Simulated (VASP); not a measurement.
# MgO (P6_3mc) in VASP: a series of runs, part 2 of 2

VASP 6.6.1. Earlier steps stand in the parts before.

### 5 Single point, LDA

Input file INCAR:

```
  PREC = Accurate
  ENCUT = 600
  EDIFF = 1E-6
  ISMEAR = 0
  SIGMA = 0.05
  LREAL = False
  LASPH = True
  NELM = 120
  ALGO = Normal
  ISIF = 2
  LWAVE = False
  LCHARG = True
  LELF = True
  LVHAR = True
  NBANDS = 24
  GGA_COMPAT = False
```

Input file KPOINTS:

```
Automatic mesh
0
Gamma
  9 9 6
```

Input file POSCAR:

```
MgO
1.0
    3.3531047684      0.0000000000      0.0000000000
   -1.6765523842      2.9038739109      0.0000000000
    0.0000000000      0.0000000000      4.8491028539
Mg O
2 2
Direct
    0.3333333333      0.6666666667      0.0021597400
    0.6666666667      0.3333333333      0.5021597400
    0.3333333333      0.6666666667      0.4024402600
    0.6666666667      0.3333333333      0.9024402600
```

Potentials or basis: VASP PAW LDA potentials, release 64 (Mg_sv, O).

Command:

```console
> cat potpaw_LDA.64/Mg_sv/POTCAR potpaw_LDA.64/O/POTCAR > POTCAR
> mpirun -np 1 vasp_std > vasp.out
```

OUTCAR:

```text
PREC = Accurate
   ENCUT = 600
   EDIFF = 1E-6
   ISMEAR = 0
   LREAL = False
   LASPH = True
   NELM = 120
   ISIF = 2

 ion  position               nearest neighbor table
   1  0.333  0.667  0.002-   3 1.94   4 2.00   4 2.00   4 2.00
   2  0.667  0.333  0.502-   4 1.94   3 2.00   3 2.00   3 2.00
   3  0.333  0.667  0.402-   1 1.94   2 2.00   2 2.00   2 2.00
   4  0.667  0.333  0.902-   2 1.94   1 2.00   1 2.00   1 2.00

  LATTYP: Found a hexagonal cell.
 ALAT       =     3.3531047684
 C/A-ratio  =     1.4461530995

  Lattice vectors:

 A1 = (   3.3531047684,   0.0000000000,   0.0000000000)
 A2 = (  -1.6765523842,   2.9038739109,   0.0000000000)
 A3 = (   0.0000000000,   0.0000000000,   4.8491028539)

Analysis of symmetry for initial positions (statically):
=====================================================================
 Subroutine PRICEL returns:
 Original cell was already a primitive cell.

 Routine SETGRP: Setting up the symmetry group for a
 hexagonal supercell.

 Subroutine GETGRP returns: Found 12 space group operations
 (whereof  6 operations were pure point group operations)
 out of a pool of 24 trial point group operations.

The static configuration has the point symmetry C_3v.
 The point group associated with its full space group is C_6v.

Analysis of symmetry for dynamics (positions and initial velocities):
=====================================================================
 Subroutine PRICEL returns:
 Original cell was already a primitive cell.

 Routine SETGRP: Setting up the symmetry group for a
 hexagonal supercell.

 Subroutine GETGRP returns: Found 12 space group operations
 (whereof  6 operations were pure point group operations)
 out of a pool of 24 trial point group operations.

The dynamic configuration has the point symmetry C_3v.
 The point group associated with its full space group is C_6v.

 Subroutine INISYM returns: Found 12 space group operations
 (whereof  6 operations are pure point group operations),
 and found     1 'primitive' translations

----------------------------------------------------------------------------------------

                                     Primitive cell

  volume of cell :      47.2157

  direct lattice vectors                    reciprocal lattice vectors
     3.353104768  0.000000000  0.000000000     0.298231063  0.172183785  0.000000000
    -1.676552384  2.903873911  0.000000000     0.000000000  0.344367569  0.000000000
     0.000000000  0.000000000  4.849102854     0.000000000  0.000000000  0.206223714

  length of vectors
     3.353104768  3.353104768  4.849102854     0.344367569  0.344367569  0.206223714

  position of ions in fractional coordinates (direct lattice)
     0.333333333  0.666666667  0.002159740
     0.666666667  0.333333333  0.502159740
     0.333333333  0.666666667  0.402440260
     0.666666667  0.333333333  0.902440260

  ion indices of the primitive-cell ions
   primitive index   ion index
                 1           1
                 2           2
                 3           3
                 4           4

----------------------------------------------------------------------------------------

 KPOINTS: Automatic mesh

Automatic generation of k-mesh.
 Grid dimensions read from file:
 generate k-points for:    9    9    6

 Generating k-lattice:

  Cartesian coordinates                     Fractional coordinates (reciprocal lattice)
     0.033136785  0.019131532  0.000000000     0.111111111 -0.000000000  0.000000000
     0.000000000  0.038263063  0.000000000     0.000000000  0.111111111  0.000000000
     0.000000000  0.000000000  0.034370619     0.000000000  0.000000000  0.166666667

  Length of vectors
     0.038263063  0.038263063  0.034370619

  Shift w.r.t. Gamma in fractional coordinates (k-lattice)
     0.000000000  0.000000000  0.000000000

 Subroutine IBZKPT returns following result:
 ===========================================

 Found     48 irreducible k-points:

 Following reciprocal coordinates:
            Coordinates               Weight
  0.000000  0.000000  0.000000      1.000000
  0.111111 -0.000000  0.000000      6.000000
  0.222222 -0.000000  0.000000      6.000000
  0.333333 -0.000000  0.000000      6.000000
  0.444444 -0.000000  0.000000      6.000000
  0.111111  0.111111  0.000000      6.000000
[... 16 lines left out ...]
  0.333333  0.222222  0.166667     24.000000
  0.333333  0.333333  0.166667      4.000000
 [... further k-points ...]
   k-points           NKPTS =     48   k-points in BZ     NKDIM =     48   number of bands    NBANDS=     24
   number of dos      NEDOS =    301   number of ions     NIONS =      4
   total plane-waves  NPLWV =  31360
   dimension x,y,z NGX =    28 NGY =   28 NGZ =   40
   dimension x,y,z NGXF=    56 NGYF=   56 NGZF=   80
   ions per type =               2   2
   NGX,Y,Z   is equivalent  to a cutoff of  13.88, 13.88, 13.71 a.u.
   NGXF,Y,Z  is equivalent  to a cutoff of  27.76, 27.76, 27.43 a.u.
 SYSTEM =  unknown system
   PREC   = accura    normal or accurate (medium, high low for compatibility)
   ISTART =      0    job   : 0-new  1-cont  2-samecut
   ICHARG =      2    charge: 1-file 2-atom 10-const
   ISPIN  =      1    spin polarized calculation?
   LNONCOLLINEAR =      F non collinear calculations
   LSORBIT =      F    spin-orbit coupling
   LASPH  =      T    aspherical Exc in radial PAW
   ENCUT  =  600.0 eV  44.10 Ry    6.64 a.u.   6.70  6.70  9.68*2*pi/ulx,y,z
   NELM   =    120;   NELMIN=  2; NELMDL= -5     # of ELM steps
   EDIFF  = 0.1E-05   stopping-criterion for ELM
   LREAL  =      F    real-space projection
   EDIFFG = 0.1E-04   stopping-criterion for IOM
   NSW    =      0    number of steps for IOM
   IBRION =     -1    ionic relax: 0-MD 1-quasi-New 2-CG
   NFREE  =      0    steps in history (QN), initial steepest desc. (CG)
   ISIF   =      2    stress and relaxation
   ISYM   =      2    0-nonsym 1-usesym 2-fastsym
   POTIM  = 0.5000    time-step for ionic-motion
   TEBEG  =    0.0;   TEEND  =   0.0 temperature during run
   PSTRESS=    0.0 pullay stress
   NELECT =      32.0000    total number of electrons
   NUPDOWN=      -1.0000    fix difference up-down
   EMIN   =  10.00;   EMAX   =-10.00  energy-range for DOS
   EFERMI =   0.00;   METHOD = LEGACY
   ISMEAR =     0;   SIGMA  =   0.05  broadening in eV -4-tet -1-fermi 0-gaus
   EFERMI_NEDOS =   21; number of points for ismear=-14 and -15
   IALGO  =     38    algorithm
   IMIX   =      4    mixing-type and parameters
     AMIX     =   0.40;   BMIX     =  1.00
     AMIX_MAG =   1.60;   BMIX_MAG =  1.00
  volume/ion in A,a.u.               =      11.80        79.66
  Fermi-wavevector in a.u.,A,eV,Ry     =   1.438013  2.717450 28.135224  2.067881
  Thomas-Fermi vector in A             =   2.557027
   LORBIT       =      0    0 simple, 1 ext, 2 COOP (PROOUT), +10 PAW based schemes
   GGA     = CA    functional components
   LHFCALC =     F    Hartree Fock is set to
   AEXX    =    0.0000 exact exchange contribution
   IVDW    =     0    specifies the selected vdW correction
   LEPSILON=     F    determine dielectric tensor
   LRPA    =     F    only Hartree local field effects (RPA)
 non-spin polarized calculation
 Gauss-broadening in eV      SIGMA  =   0.05
  energy-cutoff  :      600.00
  volume of cell :       47.22
 maximum number of plane-waves:      1604
 NGX is ok and might be reduce to    28
   NGX = 13   NGY = 13   NGZ = 19

 number of electron      31.9999998 magnetization

 Free energy of the ion-electron system (eV)
  ---------------------------------------------------
  ext. energy  EPLUGINS =         0.00000000
  ---------------------------------------------------
  free energy    TOTEN  =       -25.87839955 eV

  energy without entropy =      -25.87839955  energy(sigma->0) =      -25.87839955

 E-fermi :   0.9609     XC(G=0): -10.5386

 val. band max:        0.6446916642   @ k =   0.0000   0.0000   0.0000
 cond. band min:       3.9568923373   @ k =   0.0000   0.0000   0.0000
 fundamental gap:      3.3122006732
 Fermi energy:         0.9608524750

 k-point     1 :       0.0000    0.0000    0.0000
  band No.  band energies     occupation
      1     -70.3294      2.00000
      2     -70.3238      2.00000
      3     -37.8789      2.00000
      4     -37.8254      2.00000
      5     -37.8254      2.00000
      6     -37.8233      2.00000
[... 16 lines left out ...]
     23      16.4927      0.00000
     24      16.4927      0.00000
[... 598 lines left out ...]
      2     -70.3251      2.00000
      3     -37.8557      2.00000
      4     -37.8557      2.00000
      5     -37.8414      2.00000
      6     -37.8324      2.00000
[... 16 lines left out ...]
     23      13.8720      0.00000
     24      17.3390      0.00000

 [... further k-points ...]
[... 5 lines left out ...]
  --------------------------------------------------------------------------------------
  -------------------------------------------------------------------------------------
  Total       -2.0457941     -2.0457941      0.3345943      0.0000000      0.0000000      0.0000000
  in kB      -69.4202592    -69.4202592     11.3538424      0.0000000      0.0000000      0.0000000
  external PRESSURE =     -42.4955587 kB  Pullay stress =       0.0000000 kB

 VOLUME and BASIS-vectors are now :
 -----------------------------------------------------------------------------
  energy-cutoff  :      600.00
  volume of cell :       47.22
      direct lattice vectors                 reciprocal lattice vectors
     3.353104768  0.000000000  0.000000000     0.298231063  0.172183785  0.000000000
    -1.676552384  2.903873911  0.000000000     0.000000000  0.344367569  0.000000000
     0.000000000  0.000000000  4.849102854     0.000000000  0.000000000  0.206223714

 POSITION                                       TOTAL-FORCE (eV/Angst)
 -----------------------------------------------------------------------------------
     -0.00000      1.93592      0.01047        -0.000000     -0.000000     -0.420010
      1.67655      0.96796      2.43502         0.000000      0.000000     -0.420010
     -0.00000      1.93592      1.95147         0.000000     -0.000000      0.420010
      1.67655      0.96796      4.37603        -0.000000      0.000000      0.420010
 -----------------------------------------------------------------------------------
    total drift:                               -0.000001      0.000000     -0.001273

  FREE ENERGIE OF THE ION-ELECTRON SYSTEM (eV)
  ---------------------------------------------------
  free  energy   TOTEN  =       -25.8783995531 eV

  energy  without entropy=      -25.8783995531  energy(sigma->0) =      -25.87839955
```

It took 31 s on 1 thread of Intel Xeon Platinum 8559C (Emerald Rapids), shared host; peak memory 0.18 GiB.

What came out:

```yaml
Free_energy: -25.8784 eV
Pressure: -4.2 GPa
Largest_force: 0.420 eV/Å
Band_gap_on_the_k_mesh: 3.31 eV, direct
```

Forces in eV/Å, atoms in the order of the input:
```
Mg   0.000  0.000 -0.420
Mg   0.000  0.000 -0.420
O    0.000  0.000  0.420
O    0.000  0.000  0.420
```

Levels at points of the mesh, in eV from the valence-band top:
```csv
k point,band 12,band 13,band 14,band 15,band 16,band 17,band 18,band 19,band 20,band 21
"(0.00, 0.00, 0.00)",-0.92,-0.92,-0.51,-0.51,0.00,3.31,8.24,10.36,13.40,13.40
"(0.00, 0.00, 0.50)",-2.07,-0.72,-0.72,-0.72,-0.72,5.83,5.83,13.22,13.22,13.88
```

Caveat: the cutoff is under 1.25 times the usual one of these potentials, so pressure, stress and relaxed cells hold a basis-set (Pulay) error. A k mesh can miss the band edges.

### 6 Summary

| potentials or basis | cell | cutoff (eV) | second run | gap on the mesh (eV) | pressure (GPa) | largest force (eV/Å) |
| --- | --- | --- | --- | --- | --- | --- |
| VASP PAW LDA potentials, release 64 (Mg, O) | a = 3.031, b = 3.031, c = 5.935 Å, angles 90.0, 90.0, 120.0°, 4 atoms | 520 | - | 3.23 | 8.6 | 1.19 |
| VASP PAW LDA potentials, release 64 (Mg, O) | a = 3.353, b = 3.353, c = 4.849 Å, angles 90.0, 90.0, 120.0°, 4 atoms | 600 | - | 3.30 | -5.8 | 0.40 |
| VASP PAW LDA potentials, release 64 (Mg_sv, O) | a = 3.492, b = 3.492, c = 4.471 Å, angles 90.0, 90.0, 120.0°, 4 atoms | 600 | valence_matched | 3.20 | -0.9 | 2.61 |
| VASP PAW LDA potentials, release 64 (Mg_sv, O) | a = 3.353, b = 3.353, c = 4.849 Å, angles 90.0, 90.0, 120.0°, 4 atoms | 600 | valence_matched | 3.31 | -4.2 | 0.42 |

Alike in all rows: task single point; level LDA; no spin polarisation; k mesh 9 × 9 × 6; smearing gaussian 0.05 eV.

Caveats: forces of over 1 eV/Å act on the atoms, so gaps and moduli don't describe the material at rest (some runs); the cutoff is under 1.25 times the usual one of these potentials, so pressure, stress and relaxed cells hold a basis-set (Pulay) error (some runs).

Total energies depend on the potentials used, so only differences within one code and one set of settings carry meaning.

A closer look at the VASP input:

There is a fault in the input of some of the VASP runs behind these results. With these potentials the plane-wave cutoff is too low for an accurate stress. An incomplete basis shows most in the stress, where it acts as a false pressure (Pulay stress), and so also in a relaxed cell. The usual choice for stresses is about 1.3 times the largest ENMAX.

Each run in the table below was done again with the change shown and all else as before. No other runs are compared here.

| run | change | quantity | first run | second run |
| --- | --- | --- | --- | --- |
| step 5: MgO, LDA, 9×9×6 mesh, Mg_sv, LELF .TRUE., LVHAR .TRUE. | ENCUT 600 → 650 | pressure (GPa) | -4.25 | -4.56 |
| MgO, LDA, 9×9×6 mesh, Mg_sv, GGA CA; its input isn't in this part, but step 6 uses its results | ENCUT 600 → 650 | pressure (GPa) | -0.87 | -1.17 |

As far as this setting goes, the second runs' values are the better ones. The other settings and the input cells are as before, and weren't tested. What the text above works out from the first values needs another look.

All runs used VASP 6.6.1, the later ones in a build with local bug fixes that don't change this comparison. The second runs took 23 s to 30 s each on one core of an Intel Xeon, on a shared host.
